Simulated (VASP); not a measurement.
# SnSe2: what each functional gives, and what it costs, part 6 of 9

Wanted: bands and gap of SnSe2 from one functional after another. LASPH is on for some levels and off for others; the table marks which. The start is a cell from a database of measured crystal structures.

VASP 6.6.1, plane waves and PAW; the level of theory is named at each step.

So far, least gap on mesh and path (eV): step 2 (bands, level LDA, k 4×4×3) 0.576; step 7 (bands, level TPSS, k 4×4×3) 0.765; step 9 (bands, level HSE06, k 4×4×3) 1.46; step 10 (bands, level r2SCAN0, k 4×4×3) 2.31; step 11 (bands, level HSE03, k 4×4×3) 1.27.

## 12. Dielectric constant for the exchange share

This step: PBE; plane waves and PAW (Sn_d, Se) (VASP 6.6.1).

The share of exact exchange of the next level is the inverse of the dielectric constant, which this PBE response run supplies.

File INCAR:

```
SYSTEM = SnSe2
PREC = Accurate
ENCUT = 400
EDIFF = 1E-08
NELM = 100
ISMEAR = 0
SIGMA = 0.01
LREAL = .FALSE.
ALGO = Normal
GGA = PE
NBANDS = 19
LORBIT = 11
LWAVE = .FALSE.
LCHARG = .FALSE.
KPAR = 4
LEPSILON = .TRUE.
```

File POSCAR:

```
SnSe2
1.0
    3.8110000000      0.0000000000      0.0000000000
   -1.9055000000      3.3004228138      0.0000000000
    0.0000000000      0.0000000000      6.1360000000
Sn Se
1 2
Direct
    0.0000000000      0.0000000000      0.0000000000
    0.3333333333      0.6666666667      0.2490000000
    0.6666666667      0.3333333333      0.7510000000
```

File KPOINTS:

```
Automatic mesh
0
Gamma
7 7 4
0 0 0
```

Potentials, in the order of the species: Sn_d and Se (PBE family, release 64).

On the command line:

```
$ mpirun -np 4 vasp_std
```

Numbers of over 12 decimals in the logs are rounded to 6 here.

Output:

```text
[... set-up lines as in an earlier step ...]
 entering main loop
       N       E                     dE             d eps       ncg     rms          rms(c)
DAV:   1     0.184837857657E+03    0.18484E+03   -0.10669E+04  1073   0.129E+03
DAV:   2     0.810615166857E+01   -0.17673E+03   -0.17144E+03  1154   0.349E+02
DAV:   3    -0.114024892207E+02   -0.19509E+02   -0.19225E+02  1325   0.108E+02
DAV:   4    -0.120053135235E+02   -0.60282E+00   -0.60198E+00  1288   0.201E+01
DAV:   5    -0.120194085817E+02   -0.14095E-01   -0.14094E-01  1456   0.314E+00    0.524E+00
DAV:   6    -0.117615826892E+02    0.25783E+00   -0.51097E-01  1609   0.789E+00    0.338E+00
DAV:   7    -0.117404762411E+02    0.21106E-01   -0.17632E-01  1265   0.277E+00    0.100E+00
DAV:   8    -0.117401617518E+02    0.31449E-03   -0.13035E-02  1326   0.120E+00    0.290E-01
DAV:   9    -0.117406656840E+02   -0.50393E-03   -0.15447E-03  1190   0.295E-01    0.881E-02
DAV:  10    -0.117406756615E+02   -0.99775E-05   -0.11237E-04  1435   0.788E-02    0.347E-02
DAV:  11    -0.117407084267E+02   -0.32765E-04   -0.45168E-05  1139   0.389E-02    0.644E-03
DAV:  12    -0.117407093550E+02   -0.92830E-06   -0.23587E-06  1415   0.117E-02    0.590E-03
DAV:  13    -0.117407098932E+02   -0.53817E-06   -0.22898E-06  1139   0.845E-03    0.254E-03
DAV:  14    -0.117407099707E+02   -0.77563E-07   -0.58335E-08  1301   0.148E-03    0.131E-03
DAV:  15    -0.117407100246E+02   -0.53843E-07   -0.24340E-08   985   0.952E-04    0.319E-04
DAV:  16    -0.117407100538E+02   -0.29184E-07   -0.41957E-09   851   0.370E-04    0.134E-04
DAV:  17    -0.117407100514E+02    0.23106E-08   -0.41067E-10   604   0.138E-04
   1 F= -.11740710E+02 E0= -.11740710E+02  d E =-.411508E-20
 Linear response reoptimize wavefunctions to high precision
DAV:   1    -0.117407100504E+02    0.10950E-08   -0.11719E-10   667   0.837E-05
DAV:   2    -0.117407100504E+02   -0.90949E-11   -0.24634E-11   592   0.432E-05
 Linear response G [H, r] |phi>, progress :
  Direction:   1
       N       E                     dE             d eps       ncg     rms
RMM:   1    -0.523022559999E+02   -0.52302E+02    0.11098E+03  1309   0.307E+02
RMM:   2    -0.880677529029E+02   -0.35765E+02   -0.48393E+01  2103   0.436E+01
RMM:   3    -0.886131114597E+02   -0.54536E+00   -0.12488E+00  2151   0.107E+01
RMM:   4    -0.886753745635E+02   -0.62263E-01   -0.15412E-01  2268   0.310E+00
RMM:   5    -0.886833942750E+02   -0.80197E-02   -0.20340E-02  2337   0.121E+00
RMM:   6    -0.886857920796E+02   -0.23978E-02   -0.10041E-02  2337   0.448E-01
RMM:   7    -0.886860066858E+02   -0.21461E-03   -0.16169E-03  2375   0.178E-01
RMM:   8    -0.886860453425E+02   -0.38657E-04   -0.30567E-04  2427   0.702E-02
RMM:   9    -0.886860461318E+02   -0.78933E-06   -0.23759E-04  2380   0.255E-02
RMM:  10    -0.886860479037E+02   -0.17719E-05   -0.35935E-04  2356   0.108E-02
RMM:  11    -0.886860478662E+02    0.37518E-07   -0.53732E-05  2228   0.491E-03
RMM:  12    -0.886860490635E+02   -0.11973E-05    0.34367E-05  1829   0.226E-03
RMM:  13    -0.886860487722E+02    0.29137E-06   -0.77073E-07  1542   0.143E-03
RMM:  14    -0.886860488605E+02   -0.88316E-07   -0.13747E-05  1400   0.104E-03
RMM:  15    -0.886860487439E+02    0.11663E-06   -0.20879E-05  1266   0.862E-04
RMM:  16    -0.886860487685E+02   -0.24632E-07    0.40457E-05  1184   0.793E-04
RMM:  17    -0.886860487554E+02    0.13146E-07   -0.12615E-04  1153   0.737E-04
RMM:  18    -0.886860487537E+02    0.16187E-08   -0.51320E-05  1132   0.697E-04
RMM:  19    -0.886860487389E+02    0.14847E-07    0.58683E-05  1099   0.673E-04
RMM:  20    -0.886860487560E+02   -0.17135E-07    0.18896E-05  1077   0.678E-04
 Linear response G [H, r] |phi>, progress :
  Direction:   2
       N       E                     dE             d eps       ncg     rms
RMM:   1    -0.587128612341E+02   -0.58713E+02    0.10383E+03  1315   0.305E+02
RMM:   2    -0.918326912056E+02   -0.33120E+02   -0.51008E+01  2073   0.432E+01
RMM:   3    -0.919789091446E+02   -0.14622E+00   -0.10811E+00  2105   0.106E+01
RMM:   4    -0.920639614506E+02   -0.85052E-01   -0.18326E-01  2282   0.313E+00
RMM:   5    -0.920689874932E+02   -0.50260E-02   -0.95548E-03  2291   0.117E+00
RMM:   6    -0.920725496016E+02   -0.35621E-02   -0.99355E-03  2370   0.425E-01
RMM:   7    -0.920726450326E+02   -0.95431E-04   -0.11595E-03  2366   0.176E-01
RMM:   8    -0.920727032030E+02   -0.58170E-04    0.24936E-04  2412   0.657E-02
RMM:   9    -0.920727053024E+02   -0.20994E-05    0.57789E-04  2409   0.271E-02
RMM:  10    -0.920727066621E+02   -0.13597E-05    0.37823E-04  2353   0.119E-02
RMM:  11    -0.920727066841E+02   -0.22041E-07    0.92703E-05  2185   0.526E-03
RMM:  12    -0.920727067933E+02   -0.10914E-06    0.14780E-04  1854   0.248E-03
RMM:  13    -0.920727068342E+02   -0.40932E-07    0.74644E-05  1546   0.131E-03
RMM:  14    -0.920727068378E+02   -0.36335E-08    0.49559E-05  1416   0.865E-04
RMM:  15    -0.920727068691E+02   -0.31279E-07    0.12526E-05  1281   0.663E-04
RMM:  16    -0.920727068979E+02   -0.28733E-07    0.12562E-05  1184   0.573E-04
RMM:  17    -0.920727068751E+02    0.22779E-07    0.62127E-06  1135   0.523E-04
RMM:  18    -0.920727068950E+02   -0.19957E-07    0.84262E-06  1102   0.487E-04
RMM:  19    -0.920727068654E+02    0.29592E-07    0.74499E-06  1078   0.464E-04
RMM:  20    -0.920727068737E+02   -0.82683E-08    0.28897E-06  1070   0.442E-04
RMM:  21    -0.920727068689E+02    0.47668E-08    0.14508E-05  1074   0.431E-04
RMM:  22    -0.920727068459E+02    0.23072E-07   -0.60825E-06  1050   0.412E-04
RMM:  23    -0.920727068349E+02    0.10925E-07    0.12796E-05  1040   0.410E-04
 Linear response G [H, r] |phi>, progress :
  Direction:   3
       N       E                     dE             d eps       ncg     rms
RMM:   1    -0.647549864069E+02   -0.64755E+02    0.10457E+03  1322   0.307E+02
RMM:   2    -0.896361579259E+02   -0.24881E+02   -0.50585E+01  2011   0.426E+01
RMM:   3    -0.898295580913E+02   -0.19340E+00   -0.12462E+00  2126   0.106E+01
RMM:   4    -0.899063197867E+02   -0.76762E-01   -0.18992E-01  2293   0.309E+00
RMM:   5    -0.899089493815E+02   -0.26296E-02    0.43756E-03  2300   0.118E+00
RMM:   6    -0.899134597451E+02   -0.45104E-02   -0.82592E-03  2362   0.410E-01
RMM:   7    -0.899135283216E+02   -0.68577E-04   -0.67250E-04  2331   0.159E-01
RMM:   8    -0.899135971300E+02   -0.68808E-04   -0.26808E-04  2390   0.635E-02
RMM:   9    -0.899135990959E+02   -0.19659E-05    0.18683E-04  2322   0.247E-02
RMM:  10    -0.899136020929E+02   -0.29970E-05    0.53048E-05  2289   0.103E-02
RMM:  11    -0.899136022470E+02   -0.15411E-06    0.10474E-05  2127   0.462E-03
[...]
RMM:   3    -0.235828987398E+01   -0.13571E-01   -0.14701E-02  2107   0.500E-01
RMM:   4    -0.235853167919E+01   -0.24181E-03   -0.78219E-04  2159   0.138E-01
RMM:   5    -0.235856683369E+01   -0.35155E-04   -0.14396E-04  2242   0.437E-02
RMM:   6    -0.235856953578E+01   -0.27021E-05   -0.18535E-05  2223   0.144E-02
RMM:   7    -0.235856998293E+01   -0.44714E-06   -0.22028E-06  2250   0.439E-03
RMM:   8    -0.235857005150E+01   -0.68577E-07   -0.32795E-07  2119   0.148E-03
RMM:   9    -0.235857004848E+01    0.30230E-08   -0.59954E-09  1815   0.523E-04
 change of polarisation eV/A/(eV/A) component  1 :     4.717    -1.548    -0.247
 dielectric tensor                  component  1 :    12.060    -3.630    -0.578
 Linear response to external field (no local field effect), progress :
  Direction:   2
       N       E                     dE             d eps       ncg     rms          rms(c)
RMM:   1    -0.122140896539E+01   -0.12214E+01   -0.95202E-01  1459   0.101E+01
RMM:   2    -0.256827698793E+01   -0.13469E+01   -0.13361E-01  2053   0.232E+00
RMM:   3    -0.259020202139E+01   -0.21925E-01   -0.15895E-02  2102   0.512E-01
RMM:   4    -0.259045861349E+01   -0.25659E-03   -0.75063E-04  2170   0.142E-01
RMM:   5    -0.259049672941E+01   -0.38116E-04   -0.16886E-04  2241   0.451E-02
RMM:   6    -0.259049933529E+01   -0.26059E-05   -0.18943E-05  2213   0.138E-02
RMM:   7    -0.259049966445E+01   -0.32916E-06   -0.16846E-06  2263   0.390E-03
RMM:   8    -0.259049970757E+01   -0.43117E-07   -0.21461E-07  2105   0.120E-03
RMM:   9    -0.259049969326E+01    0.14313E-07    0.29619E-07  1818   0.474E-04
RMM:  10    -0.259049970397E+01   -0.10715E-07   -0.41567E-07  1241   0.220E-04
RMM:  11    -0.259049969980E+01    0.41669E-08   -0.51069E-07  1025   0.131E-04
RMM:  12    -0.259049969785E+01    0.19540E-08    0.42013E-09   837   0.955E-05
 change of polarisation eV/A/(eV/A) component  2 :    -1.548     5.181    -0.447
 dielectric tensor                  component  2 :    -3.630    13.147    -1.048
 Linear response to external field (no local field effect), progress :
  Direction:   3
       N       E                     dE             d eps       ncg     rms          rms(c)
RMM:   1    -0.111278260771E+01   -0.11128E+01   -0.15867E+00  1525   0.917E+00
RMM:   2    -0.230587377659E+01   -0.11931E+01   -0.18824E-01  2050   0.217E+00
RMM:   3    -0.231837481438E+01   -0.12501E-01   -0.94677E-03  2102   0.450E-01
RMM:   4    -0.231864975401E+01   -0.27494E-03   -0.53963E-04  2105   0.119E-01
RMM:   5    -0.231866717080E+01   -0.17417E-04   -0.54765E-05  2240   0.339E-02
RMM:   6    -0.231866802596E+01   -0.85516E-06   -0.45730E-06  2172   0.939E-03
RMM:   7    -0.231866811161E+01   -0.85653E-07   -0.35012E-07  2177   0.286E-03
RMM:   8    -0.231866812352E+01   -0.11910E-07    0.39095E-07  2061   0.969E-04
RMM:   9    -0.231866812153E+01    0.19965E-08   -0.38900E-07  1725   0.354E-04
RMM:  10    -0.231866810008E+01    0.21448E-07    0.15626E-07  1242   0.167E-04
RMM:  11    -0.231866809955E+01    0.53167E-09    0.86310E-08  1028   0.103E-04
 change of polarisation eV/A/(eV/A) component  3 :    -0.247    -0.447     4.637
 dielectric tensor                  component  3 :    -0.578    -1.048    11.873
 Linear response to external field, progress :
  Direction:   1
       N       E                     dE             d eps       ncg     rms          rms(c)
RMM:   1    -0.111072287355E+01   -0.11107E+01   -0.30194E-01  3162   0.999E+00
RMM:   2    -0.245687651753E+01   -0.13462E+01   -0.17133E-01  4403   0.230E+00    0.228E+00
RMM:   3    -0.238642338433E+01    0.70453E-01   -0.11475E-01  4104   0.169E+00    0.123E+00
RMM:   4    -0.246449983609E+01   -0.78076E-01   -0.92410E-02  4280   0.153E+00    0.321E-01
RMM:   5    -0.251034050424E+01   -0.45841E-01   -0.41233E-03  4328   0.420E-01    0.477E-02
RMM:   6    -0.250954677665E+01    0.79373E-03   -0.24813E-04  4624   0.117E-01    0.296E-02
RMM:   7    -0.251265012257E+01   -0.31033E-02   -0.53117E-05  4372   0.451E-02    0.352E-03
RMM:   8    -0.251299579671E+01   -0.34567E-03   -0.10688E-06  4835   0.130E-02    0.200E-03
RMM:   9    -0.251305675255E+01   -0.60956E-04   -0.87675E-07  4520   0.468E-03    0.453E-04
RMM:  10    -0.251303399311E+01    0.22759E-04   -0.20120E-07  4576   0.167E-03    0.158E-04
RMM:  11    -0.251303457039E+01   -0.57728E-06   -0.19035E-07  4620   0.724E-04    0.449E-05
RMM:  12    -0.251303607029E+01   -0.14999E-05    0.24559E-08  4132   0.237E-04    0.270E-05
RMM:  13    -0.251303589973E+01    0.17056E-06   -0.10681E-07  2483   0.855E-05    0.170E-05
RMM:  14    -0.251303565125E+01    0.24848E-06    0.18166E-08  1794   0.550E-05    0.215E-06
 change of polarisation eV/A/(eV/A) component  1 :     4.671    -1.194     0.010
 dielectric tensor                  component  1 :    11.953    -2.798     0.024
 Linear response to external field, progress :
  Direction:   2
       N       E                     dE             d eps       ncg     rms          rms(c)
RMM:   1    -0.112468085656E+01   -0.11247E+01   -0.44151E-01  3114   0.989E+00
RMM:   2    -0.245607653838E+01   -0.13314E+01   -0.16362E-01  4404   0.228E+00    0.228E+00
RMM:   3    -0.238642071726E+01    0.69656E-01   -0.11507E-01  4123   0.169E+00    0.123E+00
RMM:   4    -0.246476054340E+01   -0.78340E-01   -0.93579E-02  4312   0.153E+00    0.320E-01
RMM:   5    -0.250979749815E+01   -0.45037E-01   -0.40541E-03  4354   0.419E-01    0.456E-02
RMM:   6    -0.250958325890E+01    0.21424E-03   -0.26147E-04  4676   0.118E-01    0.285E-02
RMM:   7    -0.251260209039E+01   -0.30188E-02   -0.49566E-05  4394   0.444E-02    0.349E-03
RMM:   8    -0.251300204333E+01   -0.39995E-03   -0.56665E-06  4824   0.135E-02    0.184E-03
RMM:   9    -0.251306066463E+01   -0.58621E-04   -0.98507E-07  4538   0.491E-03    0.450E-04
RMM:  10    -0.251303682082E+01    0.23844E-04   -0.15539E-06  4643   0.178E-03    0.178E-04
RMM:  11    -0.251303867345E+01   -0.18526E-05    0.46969E-07  4748   0.718E-04    0.746E-05
RMM:  12    -0.251304077611E+01   -0.21027E-05    0.28220E-07  4097   0.260E-04    0.273E-05
RMM:  13    -0.251304017415E+01    0.60196E-06    0.36967E-07  3026   0.102E-04    0.144E-05
RMM:  14    -0.251303987548E+01    0.29867E-06    0.27369E-07  1853   0.573E-05    0.461E-06
 change of polarisation eV/A/(eV/A) component  2 :    -1.193     4.671    -0.000
 dielectric tensor                  component  2 :    -2.798    11.953    -0.000
 Linear response to external field, progress :
  Direction:   3
       N       E                     dE             d eps       ncg     rms          rms(c)
RMM:   1    -0.111278260771E+01   -0.11128E+01   -0.15867E+00  1525   0.917E+00
RMM:   2    -0.230587257897E+01   -0.11931E+01   -0.18822E-01  2050   0.217E+00    0.288E+00
RMM:   3    -0.182572920866E+01    0.48014E+00   -0.46634E-01  1906   0.250E+00    0.929E-01
RMM:   4    -0.184143086716E+01   -0.15702E-01   -0.55475E-02  1998   0.964E-01    0.530E-01
RMM:   5    -0.189127306080E+01   -0.49842E-01   -0.16460E-02  1888   0.678E-01    0.121E-01
RMM:   6    -0.189460876480E+01   -0.33357E-02   -0.12655E-03  2134   0.202E-01    0.625E-02
RMM:   7    -0.190278550022E+01   -0.81767E-02   -0.31935E-04  2000   0.102E-01    0.209E-02
RMM:   8    -0.190280544072E+01   -0.19940E-04   -0.22316E-05  2135   0.256E-02    0.781E-03
RMM:   9    -0.190301901382E+01   -0.21357E-03   -0.83952E-06  2033   0.113E-02    0.143E-03
RMM:  10    -0.190301563901E+01    0.33748E-05    0.28281E-06  2222   0.376E-03    0.798E-04
RMM:  11    -0.190302752895E+01   -0.11890E-04    0.43237E-06  1987   0.154E-03    0.178E-04
RMM:  12    -0.190302975662E+01   -0.22277E-05    0.56065E-07  2186   0.530E-04    0.131E-04
RMM:  13    -0.190302979397E+01   -0.37347E-07    0.56270E-07  1760   0.179E-04    0.614E-05
RMM:  14    -0.190302935990E+01    0.43406E-06    0.58830E-07  1455   0.683E-05    0.247E-05
RMM:  15    -0.190302905433E+01    0.30557E-06   -0.40711E-08   736   0.416E-05    0.448E-06
 change of polarisation eV/A/(eV/A) component  3 :    -0.296    -0.371     3.564
 dielectric tensor                  component  3 :    -0.694    -0.871     9.357
 Born effective charges drift removed
```

Run time: 60 s. Hardware: 4 MPI ranks of Intel Xeon 6975P-C (Granite Rapids), shared host; peak memory 1.2 GiB.

Parts of OUTCAR (step 12):

```text
   k-points           NKPTS =     28   k-points in BZ     NKDIM =     28   number of bands    NBANDS=     19

   NELECT =      26.0000    total number of electrons

  Total        2.4646705      2.4646705      3.1758831      0.0000000      0.0000000      0.0000000
  in kB       51.1653061     51.1653061     65.9297175      0.0000000      0.0000000      0.0000000
  external PRESSURE =      56.0867765 kB  Pullay stress =       0.0000000 kB

 POSITION                                       TOTAL-FORCE (eV/Angst)
 -----------------------------------------------------------------------------------
      0.00000      0.00000      0.00000        -0.000000      0.000000      0.000000
     -0.00000      2.20028      1.52786        -0.000000      0.000000      0.805475
      1.90550      1.10014      4.60814         0.000000     -0.000000     -0.805475
 -----------------------------------------------------------------------------------
    total drift:                                0.000000      0.000000     -0.000000

 MACROSCOPIC STATIC DIELECTRIC TENSOR (including local field effects in DFT)
 ------------------------------------------------------
          11.952688     0.000000     0.000000
          -0.000000    11.952688     0.000000
           0.000000     0.000000     9.357326
 ------------------------------------------------------

 PIEZOELECTRIC TENSOR (including local field effects)  for field in x, y, z        (C/m^2)
          XX          YY          ZZ          XY          YZ          ZX
  --------------------------------------------------------------------------------
  x     0.00000     0.00000     0.00000     0.00000     0.00000     0.00000
  y     0.00000     0.00000     0.00000     0.00000     0.00000     0.00000
  z     0.00000     0.00000     0.00000     0.00000     0.00000     0.00000

 BORN EFFECTIVE CHARGES (including local field effects) (in |e|, cummulative output)
 ---------------------------------------------------------------------------------
 ion    1
    1     5.15706     0.00000     0.00000
    2     0.00000     5.15706     0.00000
    3     0.00000     0.00000     1.84723
 ion    2
    1    -2.57853     0.00000     0.00000
    2     0.00000    -2.57853     0.00000
    3     0.00000    -0.00000    -0.92362
 ion    3
    1    -2.57853     0.00000     0.00000
    2     0.00000    -2.57853     0.00000
    3     0.00000    -0.00000    -0.92362

[... 6 parts as in an earlier step ...]

[... 4 further parts left out ...]
```

Energies printed during the response cycles are not total energies of the cell. The dielectric response converges more slowly with the mesh than energies do, so tensor and charges may still move on a finer one. At this level the cell is under a pressure of 5.6 GPa, so at these settings it is away from equilibrium.

Numbers from this step:

```
irreducible k-points           : 28
Fermi energy                   : 4.232 eV
pressure                       : 5.609 GPa
valence top at k               : 0, 0, 0
conduction bottom at k         : 0, 0.4286, 0.25
gap on the k-mesh              : 0.8021 eV
least direct gap on the k-mesh : 1.089 eV
```

Electronic dielectric tensor with local fields:

```
11.95  0.00  0.00
 0.00 11.95  0.00
 0.00  0.00  9.36
```

Born effective charge (e), principal values of the symmetric part by kind of site:

| atom | atoms with these values | low | middle | high | mean |
| --- | --- | --- | --- | --- | --- |
| Sn1 | 1 | 1.85 | 5.16 | 5.16 | 4.05 |
| Se2 | 2 | -2.58 | -2.58 | -0.92 | -2.03 |

In full for Sn1:

```
5.16 0.00 0.00
0.00 5.16 0.00
0.00 0.00 1.85
```

Force by atom:

| atom | x (eV/Å) | y (eV/Å) | z (eV/Å) | size |
| --- | --- | --- | --- | --- |
| Sn1 | 0.000 | 0.000 | 0.000 | 0.000 |
| Se2 | 0.000 | 0.000 | 0.805 | 0.805 |
| Se3 | 0.000 | 0.000 | -0.805 | 0.805 |

The Born charges sum to zero; the printed set may have that rule imposed, so this is no test.

## Correction: too coarse a k mesh for the dielectric tensor

The dielectric tensor of the dielectric run in step 12 comes from a 7×7×4 mesh. It converges far more slowly with the k mesh than the energy does, because the transitions with the least energy weigh most and often lie in a small part of the zone. VASP doesn't warn of that, so only denser meshes can show it.

The rerun has a denser mesh. Changes to INCAR:

```diff
-KPAR = 4
+KPAR = 8
```

KPOINTS:

```
Automatic mesh
0
Gamma
21 21 12
0 0 0
```

KPAR shares the k points among the ranks. Before and after:

| run | k mesh | ε∞ xx | ε∞ zz | Born charge xx of the first Sn (e) | Born charge xx of the first Se (e) | wall time |
| --- | --- | --- | --- | --- | --- | --- |
| first run | 7×7×4 | 11.953 | 9.357 | 5.157 | -2.579 | 60 s |
| the same again | 7×7×4 | 11.953 | 9.357 | 5.157 | -2.579 | 1.7 min |
| test | 11×11×6 | 11.128 | 8.844 | 5.078 | -2.539 | 3 min |
| test | 14×14×8 | 11.042 | 8.694 | 5.072 | -2.536 | 6.5 min |
| rerun | 21×21×12 | 11.010 | 8.662 | 5.071 | -2.536 | 16 min |

The last step of the series changes these results by at most 0.032 in ε∞ and 0.002 e, which is about how well the rerun is converged in this setting. The first run was on 4 MPI ranks of Intel Xeon 6975P-C (Granite Rapids), shared host. The new runs used another build of VASP 6.6.1, on 8 MPI ranks of AMD EPYC (Zen 3) in a virtual machine, shared host.

ε∞ xx goes from 11.953 to 11.010 (-7.9 %) and ε∞ zz goes from 9.357 to 8.662 (-7.4 %). The new values replace the first ones. The other numbers above are still those of the first settings.

(Part 6 of 9 ends here.)

[Lines on the potential files, build, host, timing and source positions are cut from VASP's logs without a mark.]

[Logs are printed without paths, hosts, clocks, repeated set-up lines and the standing remarks that a program may print on its own settings, such as how far it seeks lower states.]

[Hosts, paths, dates, database ids (printed as entryN), source tags and the programs' standing remarks are cut or masked in the printed files.]

[In band tables of VASP the shares of atoms and orbitals are scaled to a sum of 1 inside the atoms' spheres.]
